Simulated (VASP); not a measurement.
# Fe5Co in VASP: further runs

Runs on Fe5Co. Level: PBE. Tasks: single point.

Everything below comes from runs of VASP 6.6.1. Logs are shortened: lines on timing, memory, paths and dates and some standing lists are left out, and cuts for length are marked.

### Step 1. The cell of the first run

The cell holds a disordered packing, 24 atoms: a = 6.589 Å, b = 6.467 Å, c = 6.520 Å, α = 91.41°, β = 87.97°, γ = 93.67°.

### Step 2. Single point, PBE

Contents of INCAR:

```
  ALGO = Normal
  EDIFF = 1E-6
  ENCUT = 520
  GGA = PE
  ISIF = 2
  ISMEAR = -1
  ISYM = 0
  LASPH = True
  LCHARG = True
  LELF = True
  LREAL = Auto
  LVHAR = True
  LWAVE = False
  NBANDS = 116
  NELM = 80
  PREC = Accurate
  SIGMA = 0.2258
```

Contents of KPOINTS:

```
Automatic mesh
0
Gamma
  1 1 1
  0.25 0.25 0.25
```

Contents of POSCAR:

```
Fe5Co
1.0
    6.5850490000     -0.2081250000      0.1148480000
   -0.2081250000      6.4634040000     -0.0780520000
    0.1148480000     -0.0780520000      6.5184220000
Fe Co
20 4
Direct
    0.0577140659      0.2085794715      0.3860202208
    0.8910823255      0.7995682988      0.2021400090
    0.4889015600      0.3180359629      0.4548926069
    0.6683312674      1.0360165359      0.5431248013
    0.4155043296      0.5022588335      0.8139562712
    0.5272511794      0.8279515083      0.0510549221
    0.1854879239      0.0178129176      0.0322273423
    0.4378185371      0.3771199799      0.1368293408
    0.7426157722      0.2038163645      0.1725849199
    0.8605331109     -0.1145658894      0.8742622672
    0.5217704758      0.6629332626      0.3321506296
    0.3561386993      0.0181000085      0.3855032590
    0.1854250059      0.6387773159      0.1928878118
    0.1371823013      0.5034412035      0.5146674272
    0.5063103511      0.1540213180      0.8787111268
    0.1031820614      0.6427162978      0.8939850840
    0.2144670928      0.1534750377      0.7305540999
    0.6923261882      0.6707688269      0.6414381533
    0.7938498065      0.4765093191      0.3400200912
   -0.0014703023      0.3062922719      0.0286821850
    0.3505739261      0.8204471949      0.6653062398
    0.8314028400      0.3616487496      0.6859562721
    0.0436465427      0.8629099269      0.5512547557
    0.7073415157      0.4972997510      0.0052240376
```

Potentials or basis: VASP PAW PBE potentials, release 64 (Fe, Co).

Started as:

```sh
$ cat potpaw_PBE.64/Fe/POTCAR potpaw_PBE.64/Co/POTCAR > POTCAR
$ mpirun -np 1 vasp_std > vasp.out
```

OUTCAR:

```text
EDIFF = 1E-6
   ENCUT = 520
   GGA = PE
   ISIF = 2
   ISMEAR = -1
   ISYM = 0
   LASPH = True
   LREAL = Auto
   NELM = 80
   PREC = Accurate

 ion  position               nearest neighbor table
   1  0.058  0.209  0.386-  14 2.11  12 2.39  20 2.48  23 2.50   9 2.54  17 2.55  19 2.56  22 2.63
                             7 2.72   4 2.90   3 2.93   2 3.03   8 3.09
   2  0.891  0.800  0.202-  10 2.24  13 2.26  19 2.34  23 2.53   7 2.56  24 2.57  16 2.63   6 2.64
                            11 2.65   9 2.86   1 3.03   4 3.05
   3  0.489  0.318  0.455-  12 2.12   8 2.16  19 2.31   4 2.33  11 2.38   9 2.57   5 2.64  14 2.69
                            17 2.69  22 2.75  18 2.84   1 2.93  15 2.99
   4  0.668  0.036  0.543-  12 2.33   3 2.33  22 2.48  18 2.48  15 2.52  21 2.55   9 2.69  10 2.77
                            23 2.78  11 2.88   1 2.90   2 3.05
   5  0.416  0.502  0.814-   8 2.29  24 2.33  18 2.33  16 2.34  21 2.37  15 2.42  17 2.60   3 2.64
                             6 2.66  14 2.73  13 3.00  22 3.03
   6  0.527  0.828  0.051-  11 2.14  15 2.43  10 2.46  24 2.52   7 2.64  13 2.64   2 2.64   5 2.66
                            12 2.72  21 2.81   9 2.85   8 3.00  18 3.03
   7  0.185  0.018  0.032-  17 2.17  20 2.30  15 2.43  10 2.50   2 2.56  16 2.60  12 2.60   6 2.64
                            13 2.69   1 2.72   8 2.85  21 2.89
   8  0.438  0.377  0.137-  24 2.06   3 2.16  15 2.24  11 2.27   5 2.29   9 2.38  13 2.46  19 2.77
                             7 2.85  12 2.88   6 3.00  20 3.01   1 3.09
   9  0.743  0.204  0.173-  20 1.98  19 2.07  24 2.24   8 2.38  15 2.51   1 2.54   3 2.57   4 2.69
                             6 2.85   2 2.86  10 2.92  12 3.05
  10  0.861  0.885  0.874-   2 2.24  18 2.30  16 2.32  23 2.40   6 2.46   7 2.50   4 2.77  24 2.79
                             9 2.92  17 2.95  20 2.98  15 3.00
  11  0.522  0.663  0.332-   6 2.14  19 2.23   8 2.27  18 2.34   3 2.38  13 2.42  12 2.62  21 2.63
                             2 2.65  24 2.66   4 2.88  14 2.90
  12  0.356  0.018  0.386-   3 2.12  21 2.25   4 2.33   1 2.39  23 2.46  17 2.56   7 2.60  11 2.62
                             6 2.72   8 2.88  13 2.91   9 3.05
  13  0.185  0.639  0.193-  16 2.04   2 2.26  14 2.30  11 2.42   8 2.46  20 2.63   6 2.64   7 2.69
                            19 2.86  23 2.88  12 2.91   5 3.00
  14  0.137  0.503  0.515-   1 2.11  13 2.30  22 2.41  23 2.45  19 2.56  21 2.60  16 2.62   3 2.69
                             5 2.73  17 2.78  11 2.90
  15  0.506  0.154  0.879-  17 2.18   8 2.24   5 2.42   6 2.43   7 2.43   9 2.51   4 2.52  24 2.64
                            21 2.70  22 2.74   3 2.99  10 3.00
  16  0.103  0.643  0.894-  13 2.04  10 2.32   5 2.34  20 2.42  21 2.42   7 2.60  14 2.62   2 2.63
                            23 2.73  24 2.79  22 2.83
  17  0.214  0.153  0.731-   7 2.17  15 2.18  21 2.41  23 2.42   1 2.55  12 2.56  20 2.58   5 2.60
                             3 2.69  14 2.78  10 2.95  22 2.96
  18  0.692  0.671  0.641-  22 2.28  10 2.30   5 2.33  11 2.34  19 2.40   4 2.48  21 2.51  23 2.61
                            24 2.66   3 2.84   6 3.03
  19  0.794  0.477  0.340-   9 2.07  11 2.23  24 2.28   3 2.31   2 2.34  18 2.40  22 2.42   1 2.56
                            14 2.56  20 2.65   8 2.77  13 2.86
  20  0.999  0.306  0.029-   9 1.98   7 2.30  24 2.36  16 2.42   1 2.48  22 2.57  17 2.58  13 2.63
                            19 2.65  10 2.98   8 3.01
  21  0.351  0.820  0.665-  23 2.21  12 2.25   5 2.37  17 2.41  16 2.42  18 2.51   4 2.55  14 2.60
                            11 2.63  15 2.70   6 2.81   7 2.89
  22  0.831  0.362  0.686-  18 2.28  24 2.38  14 2.41  19 2.42   4 2.48  20 2.57   1 2.63  15 2.74
                             3 2.75  16 2.83  17 2.96   5 3.03
  23  0.044  0.863  0.551-  21 2.21  10 2.40  17 2.42  14 2.45  12 2.46   1 2.50   2 2.53  18 2.61
                            16 2.73   4 2.78  13 2.88
  24  0.707  0.497  0.005-   8 2.06   9 2.24  19 2.28   5 2.33  20 2.36  22 2.38   6 2.52   2 2.57
                            15 2.64  18 2.66  11 2.66  10 2.79  16 2.79

IMPORTANT INFORMATION: All symmetrisations will be switched off!
NOSYMM: (Re-)initialisation of all symmetry stuff for point group C_1.

----------------------------------------------------------------------------------------

                                     Primitive cell

  volume of cell :     277.0320

  direct lattice vectors                    reciprocal lattice vectors
     6.585049000 -0.208125000  0.114848000     0.152058621  0.004864718 -0.002620869
    -0.208125000  6.463404000 -0.078052000     0.004864718  0.154895245  0.001769014
     0.114848000 -0.078052000  6.518422000    -0.002620869  0.001769014  0.153478722

  length of vectors
     6.589338086  6.467225015  6.519900885     0.152158991  0.154981714  0.153511291

  position of ions in fractional coordinates (direct lattice)
     0.057714066  0.208579472  0.386020221
     0.891082326  0.799568299  0.202140009
     0.488901560  0.318035963  0.454892607
     0.668331267  0.036016536  0.543124801
     0.415504330  0.502258834  0.813956271
     0.527251179  0.827951508  0.051054922
[... 16 lines left out ...]
     0.043646543  0.862909927  0.551254756
     0.707341516  0.497299751  0.005224038

  ion indices of the primitive-cell ions
   primitive index   ion index
                 1           1
                 2           2
                 3           3
                 4           4
                 5           5
                 6           6
[... 16 lines left out ...]
                23          23
                24          24

----------------------------------------------------------------------------------------

 KPOINTS: Automatic mesh

Automatic generation of k-mesh.
 Grid dimensions read from file:
 generate k-points for:    1    1    1

 Generating k-lattice:

  Cartesian coordinates                     Fractional coordinates (reciprocal lattice)
     0.152058621  0.004864718 -0.002620869     1.000000000  0.000000000  0.000000000
     0.004864718  0.154895245  0.001769014     0.000000000  1.000000000  0.000000000
    -0.002620869  0.001769014  0.153478722     0.000000000  0.000000000  1.000000000

  Length of vectors
     0.152158991  0.154981714  0.153511291

  Shift w.r.t. Gamma in fractional coordinates (k-lattice)
     0.250000000  0.250000000  0.250000000

 Subroutine IBZKPT returns following result:
 ===========================================

 Found      1 irreducible k-points:

 Following reciprocal coordinates:
            Coordinates               Weight
  0.250000  0.250000  0.250000      2.000000
   k-points           NKPTS =      1   k-points in BZ     NKDIM =      1   number of bands    NBANDS=    116
   number of dos      NEDOS =    301   number of ions     NIONS =     24
   total plane-waves  NPLWV = 115200
   dimension x,y,z NGX =    50 NGY =   48 NGZ =   48
   dimension x,y,z NGXF=   100 NGYF=   96 NGZF=   96
   ions per type =              20   4
   NGX,Y,Z   is equivalent  to a cutoff of  12.61, 12.34, 12.24 a.u.
   NGXF,Y,Z  is equivalent  to a cutoff of  25.23, 24.68, 24.48 a.u.
 SYSTEM =  unknown system
   PREC   = accura    normal or accurate (medium, high low for compatibility)
   ISTART =      0    job   : 0-new  1-cont  2-samecut
   ICHARG =      2    charge: 1-file 2-atom 10-const
   ISPIN  =      1    spin polarized calculation?
   LNONCOLLINEAR =      F non collinear calculations
   LSORBIT =      F    spin-orbit coupling
   LASPH  =      T    aspherical Exc in radial PAW
   ENCUT  =  520.0 eV  38.22 Ry    6.18 a.u.  12.25 12.02 12.12*2*pi/ulx,y,z
   NELM   =     80;   NELMIN=  2; NELMDL= -5     # of ELM steps
   EDIFF  = 0.1E-05   stopping-criterion for ELM
   LREAL  =      T    real-space projection
   EDIFFG = 0.1E-04   stopping-criterion for IOM
   NSW    =      0    number of steps for IOM
   IBRION =     -1    ionic relax: 0-MD 1-quasi-New 2-CG
   NFREE  =      0    steps in history (QN), initial steepest desc. (CG)
   ISIF   =      2    stress and relaxation
   ISYM   =      0    0-nonsym 1-usesym 2-fastsym
   POTIM  = 0.5000    time-step for ionic-motion
   TEBEG  =    0.0;   TEEND  =   0.0 temperature during run
   PSTRESS=    0.0 pullay stress
   NELECT =     196.0000    total number of electrons
   NUPDOWN=      -1.0000    fix difference up-down
   EMIN   =  10.00;   EMAX   =-10.00  energy-range for DOS
   EFERMI =   0.00;   METHOD = LEGACY
   ISMEAR =    -1;   SIGMA  =   0.23  broadening in eV -4-tet -1-fermi 0-gaus
   EFERMI_NEDOS =   21; number of points for ismear=-14 and -15
   IALGO  =     38    algorithm
   IMIX   =      4    mixing-type and parameters
     AMIX     =   0.40;   BMIX     =  1.00
     AMIX_MAG =   1.60;   BMIX_MAG =  1.00
  volume/ion in A,a.u.               =      11.54        77.90
  Fermi-wavevector in a.u.,A,eV,Ry     =   1.458759  2.756655 28.952896  2.127978
  Thomas-Fermi vector in A             =   2.575406
   LORBIT       =      0    0 simple, 1 ext, 2 COOP (PROOUT), +10 PAW based schemes
   GGA     = PE    functional components
   LHFCALC =     F    Hartree Fock is set to
   AEXX    =    0.0000 exact exchange contribution
   IVDW    =     0    specifies the selected vdW correction
   LEPSILON=     F    determine dielectric tensor
   LRPA    =     F    only Hartree local field effects (RPA)
 non-spin polarized calculation
  energy-cutoff  :      520.00
  volume of cell :      277.03
 maximum number of plane-waves:      7454
 NGX is ok and might be reduce to    50
   NGX = 25   NGY = 25   NGZ = 25

 number of electron     195.9999992 magnetization

 Free energy of the ion-electron system (eV)
  ---------------------------------------------------
  ext. energy  EPLUGINS =         0.00000000
  ---------------------------------------------------
  free energy    TOTEN  =      -182.26277397 eV

  energy without entropy =     -174.22415553  energy(sigma->0) =     -178.24346475

 E-fermi :   6.3630     XC(G=0): -12.9856

 val. band max:        6.3380829968   @ k =   0.2500   0.2500   0.2500
 cond. band min:       6.3877362318   @ k =   0.2500   0.2500   0.2500
 fundamental gap:      0.0496532349
 Fermi energy:         6.3629733086

 k-point     1 :       0.2500    0.2500    0.2500
  band No.  band energies     occupation
      1      -1.2868      2.00000
      2       0.0953      2.00000
      3       0.4324      2.00000
      4       0.5423      2.00000
      5       1.3359      2.00000
      6       1.5401      2.00000
[... 102 lines left out ...]
    109       6.7292      0.32994
    110       6.7541      0.30061
 [bands above 110 left out]

------------------------ aborting loop because EDIFF is reached ----------------------------------------

  FORCE on cell =-STRESS in cart. coord.  units (eV):
  Direction    XX          YY          ZZ          XY          YZ          ZX
  --------------------------------------------------------------------------------------
  -------------------------------------------------------------------------------------
  Total       -8.6446838     -6.6667792     -4.3530840     -3.8263528     -6.6911391      5.2442725
  in kB      -49.9953680    -38.5564222    -25.1754769    -22.1291978    -38.6973048     30.3295460
  external PRESSURE =     -37.9090890 kB  Pullay stress =       0.0000000 kB

 VOLUME and BASIS-vectors are now :
 -----------------------------------------------------------------------------
  energy-cutoff  :      520.00
  volume of cell :      277.03
      direct lattice vectors                 reciprocal lattice vectors
     6.585049000 -0.208125000  0.114848000     0.152058621  0.004864718 -0.002620869
    -0.208125000  6.463404000 -0.078052000     0.004864718  0.154895245  0.001769014
     0.114848000 -0.078052000  6.518422000    -0.002620869  0.001769014  0.153478722

 POSITION                                       TOTAL-FORCE (eV/Angst)
 -----------------------------------------------------------------------------------
      0.38097      1.30599      2.50659        -0.511632     -1.379276     -0.662726
      5.72463      4.96670      1.35756        -1.005153      1.099166      0.743752
      3.20549      1.91834      2.99651        -0.411343      1.003096      2.970531
      4.45587      0.05130      3.61426         1.408632     -0.691214     -0.088038
      2.72507      3.09629      5.31423        -0.863007      0.043436     -0.994874
      3.30552      5.23767      0.32873        -0.336482      0.633727     -1.174176
[... 16 lines left out ...]
      0.17113      5.52523      3.53097        -1.576373      0.006771     -0.670742
      4.55498      3.06663      0.07647         1.748244      2.691561     -2.488783
 -----------------------------------------------------------------------------------
    total drift:                                0.002328     -0.002438     -0.000264

  FREE ENERGIE OF THE ION-ELECTRON SYSTEM (eV)
  ---------------------------------------------------
  free  energy   TOTEN  =      -182.2627739652 eV

  energy  without entropy=     -174.2241555272  energy(sigma->0) =     -178.24346475
```

Run time: 11 min. Hardware: 1 thread of Intel Xeon Platinum 8259CL at 2.50GHz (Skylake/Cascade Lake), shared host; peak memory 0.37 GiB.

What came out:

```yaml
Free_energy: -182.2628 eV
Pressure: -3.8 GPa
Largest_force: 5.396 eV/Å
```

Forces in eV/Å, atoms in the order of the input:
```
Fe  -0.512 -1.379 -0.663
Fe  -1.005  1.099  0.744
Fe  -0.411  1.003  2.971
Fe   1.409 -0.691 -0.088
Fe  -0.863  0.043 -0.995
Fe  -0.336  0.634 -1.174
Fe   0.545 -1.217  1.302
Fe  -4.372 -1.711  0.961
Fe  -2.018 -4.966  0.618
Fe  -0.591  1.995 -0.432
Fe  -0.643  1.799  1.561
Fe  -0.514 -1.374 -1.856
Fe   0.838  0.342  1.330
Fe   1.001  0.538  1.042
Fe   1.820 -1.008 -1.174
Fe  -1.319 -0.146 -1.921
Fe  -1.164  1.153 -1.343
Fe  -0.198  0.238  0.362
Fe   2.961  1.544  1.851
Fe   3.022  0.681 -1.054
Co   1.694 -0.188  1.032
Co   0.486 -1.087  0.089
Co  -1.576  0.007 -0.671
Co   1.748  2.692 -2.489
```

Stress tensor (GPa, compression positive):
```
-5.00 -2.21  3.03
-2.21 -3.86 -3.87
 3.03 -3.87 -2.52
```

Caveat: the k points lie up to 0.97 Å⁻¹ apart, too coarse for converged energies, forces and pressures; the highest band isn't always empty, so the run may have too few bands; atoms lie so close that the PAW spheres overlap strongly, which falsifies energies and pressures; the atoms stand as in a frame of molecular dynamics; the run has no spin polarisation. Spin polarisation is off, so any magnetic state and its effect on volume and gap are missing.

### Step 3. Single point, PBE

Contents of INCAR:

```
ALGO = Normal
EDIFF = 1E-6
ENCUT = 520
GGA = PE
ISIF = 2
ISMEAR = -1
ISYM = 0
LASPH = True
LCHARG = True
LELF = True
LREAL = Auto
LVHAR = True
LWAVE = False
NBANDS = 116
NELM = 80
PREC = Accurate
SIGMA = 0.2258
```

KPOINTS is that of step 2.

Contents of POSCAR:

```
Fe5Co
1.0
    6.5850490000     -0.2081250000      0.1148480000
   -0.2081250000      6.4634040000     -0.0780520000
    0.1148480000     -0.0780520000      6.5184220000
Fe Co
20 4
Direct
    0.0662036432      0.1860726566      0.3157141386
    0.8223652056      0.8216393608      0.2083146191
    0.4790664966      0.2894802073      0.5033671769
    0.6929771775      0.9310295268      0.5055103327
    0.4481111729      0.4744386885      0.7978242612
    0.5179501141      0.8391035365     -0.0120459868
    0.2051872888      0.0054889111      0.0406452775
    0.3889114202      0.3121056189      0.1172874001
    0.7008569225      0.0970442602      0.1768873637
    0.8850958042      0.0234056873      0.8449347676
    0.4888475934      0.6343511784      0.3335537665
    0.3401776598     -0.0183877975      0.3227176872
    0.1962619011      0.6200255024      0.1829076031
    0.1341396754      0.5049322528      0.5221047822
    0.5343252552      0.1269578826      0.8342341336
    0.0827956798      0.6475141379      0.8316842413
    0.1601253957      0.1982337167      0.6697009578
    0.7096047556      0.6511070052      0.6444566671
    0.8483241267      0.4707348890      0.3684762156
    0.0965488668      0.3491395027     -0.0087451239
    0.3784750763      0.8343599318      0.6417285281
    0.8274063692      0.2916916720      0.6838155234
    0.0102966192      0.8562355245      0.4986179706
    0.7616893714      0.5653835690     -0.0196814785
```

Potentials or basis: VASP PAW PBE potentials, release 64 (Fe, Co).

Started as:

```sh
$ cat potpaw_PBE.64/Fe/POTCAR potpaw_PBE.64/Co/POTCAR > POTCAR
$ mpirun -np 1 vasp_std > vasp.out
```

It took 7 min on 1 thread of Intel Xeon Platinum 8259CL at 2.50GHz (Skylake/Cascade Lake), shared host; peak memory 0.37 GiB.

The run converged. Its results:

| Quantity | Value |
| --- | --- |
| Free energy | -183.4225 eV |
| Pressure | -6.0 GPa |
| Largest force | 3.573 eV/Å |

Forces on the atoms (eV/Å):
```
Fe  -1.094  0.019  0.628
Fe   1.957 -1.329 -1.017
Fe   0.791 -0.076 -1.470
Fe  -1.267  3.340  0.079
Fe  -1.574  0.479  0.828
Fe  -0.442 -2.071  0.721
Fe  -1.188 -1.292 -2.813
Fe   1.318  0.196  1.301
Fe  -0.702  3.385 -0.108
Fe  -0.159 -2.589  1.229
Fe   1.284  0.121  0.412
Fe   1.906 -0.183  0.983
Fe  -0.747  1.429 -0.062
Fe   1.827  0.406  0.089
Fe  -0.249  0.896 -0.263
Fe  -0.365  1.482 -0.200
Fe   1.577 -1.675  0.307
Fe   0.284 -0.947  0.573
Fe  -0.741  0.343 -1.717
Fe  -2.490 -1.001 -0.953
Co  -1.367 -0.538  1.000
Co  -0.440  1.823 -1.003
Co   2.353 -0.488  0.655
Co  -0.472 -1.730  0.800
```

Stress tensor (GPa, compression positive):
```
-10.48  -3.41   3.72
 -3.41  -3.82  -4.57
  3.72  -4.57  -3.63
```

Levels at points of the mesh, in eV from the Fermi level:
```tsv
k point	band 96	band 97	band 98	band 99	band 100	band 101
(0.25, 0.25, 0.25)	-0.09	-0.06	-0.01	0.04	0.06	0.12
```

Caveat: the k points lie up to 0.97 Å⁻¹ apart, too coarse for converged energies, forces and pressures; the highest band isn't always empty, so the run may have too few bands; the atoms stand as in a frame of molecular dynamics; the run has no spin polarisation. Spin polarisation is off, so any magnetic state and its effect on volume and gap are missing.

Checking the settings:

The output of the VASP runs behind these results holds a warning:

```
Your highest band is occupied at some k-points! Unless you are
performing a calculation for an insulator or semiconductor, without
unoccupied bands, you have included TOO FEW BANDS!! Please increase
the parameter NBANDS in file INCAR to ensure that the highest band
is unoccupied at all k-points. It is always recommended to include
a few unoccupied bands to accelerate the convergence of
molecular-dynamics runs (even for insulators or semiconductors),
since the presence of unoccupied bands improves wavefunction
prediction and helps to suppress 'band-crossings'.
```

With so few bands the highest one wasn't always empty. A run without an empty band can't tell whether further states should be occupied, and if they should, its results are off.

Each run in the table below was done again with the change shown and all else as before. The warning no longer appears. Rows with the same label are different runs.

| run | change | quantity | first run | second run |
| --- | --- | --- | --- | --- |
| Fe5Co, PBE, 1×1×1 mesh | NBANDS 116 → 163 | energy per atom, σ → 0 (eV) | -7.4791 | -7.4723 |
| Fe5Co, PBE, 1×1×1 mesh | NBANDS 116 → 163 | energy per atom, σ → 0 (eV) | -7.4268 | -7.4202 |

As far as this setting goes, the second runs' values are the better ones. The other settings and the input cells are as before, and weren't tested. What the text above works out from the first values needs another look.

All runs used VASP 6.6.1, the later ones in a build with local bug fixes that don't change this comparison. The second runs took 207 s to 219 s each on one core of an Intel Xeon, on a shared host.
